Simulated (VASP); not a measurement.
Runs of VASP 6.6.1 on NbAgCl3. The structure is that of space group Pm-3m (No. 221), or close to it. The cells are those of the table. 

```tsv
task	cell	k mesh	cutoff (eV)	gap on the mesh (eV)	pressure (GPa)	relaxed volume (Å³/atom)
relaxation of cell and atoms	relaxed from a = 4.982 Å, 5 atoms	8 × 8 × 8	600	-	0.0	24.89
single point	a = 4.982 Å, 5 atoms	4 × 4 × 4	520	none	-0.1	-
relaxation of cell and atoms	relaxed from a = 4.751 Å, 5 atoms	4 × 4 × 4	600	-	0.0	24.67
single point	a = 4.751 Å, 5 atoms	4 × 4 × 4	520	none	(a)	-
single point	a = 4.996 Å, 5 atoms	8 × 8 × 8	520	none	-0.1	-
```

Alike in all rows: level PBE; potentials or basis VASP PAW PBE potentials, release 64 (Nb_sv, Ag, Cl); no spin polarisation; smearing gaussian 0.1 eV.

Task: Fill in the values left out.

Result: (a) 8.5.

Caveats: an odd number of electrons without spin polarisation forces a metal (at least some runs); a magnetic or distorted state may lie lower (at least some runs); the highest band isn't always empty, so the run may have too few bands (at least some runs); the volume moved by over 15 % at a fixed basis, so the end points are rough (at least some runs); the cell stands under pressure (at least some runs).

A k mesh can miss the band edges, and the runs leave out spin-orbit coupling on Ag, Nb.

A gap of «none» marks levels without a gap at the run's occupations.

Wall times with 5 atoms in the input: PBE single point (3 runs), 70 s to 5 min each; PBE cell relaxation (2 runs), 3.8 to 6.5 min each. They ran on one MPI rank of Intel Xeon 8259CL. Launch command: `mpirun -np 1 vasp_std > vasp.out`. This isn't a like-for-like benchmark. The hosts were shared with other jobs.

Checking the settings:

There is a warning in the output of one of the VASP runs behind these results (NbAgCl3, PBE, 4×4×4 mesh):

```
Your highest band is occupied at some k-points! Unless you are
performing a calculation for an insulator or semiconductor, without
unoccupied bands, you have included TOO FEW BANDS!! Please increase
the parameter NBANDS in file INCAR to ensure that the highest band
is unoccupied at all k-points. It is always recommended to include
a few unoccupied bands to accelerate the convergence of
molecular-dynamics runs (even for insulators or semiconductors),
since the presence of unoccupied bands improves wavefunction
prediction and helps to suppress 'band-crossings'.
```

With 27 bands the highest one wasn't always empty. A run without an empty band can't tell whether further states should be occupied, and if they should, its results are off.

The run was repeated with this line in the INCAR, all else as before:

```
NBANDS = 38
```

The warning no longer appears.

|  | first run | second run |
| --- | --- | --- |
| relaxed volume per atom (Å³) | 24.67 | 24.68 |

Here the values hardly move, which could only be known by checking.

Both runs used VASP 6.6.1, the later one in a build with local bug fixes. The second took 95 s on one core of an Intel Xeon Platinum 8259CL, on a shared host.
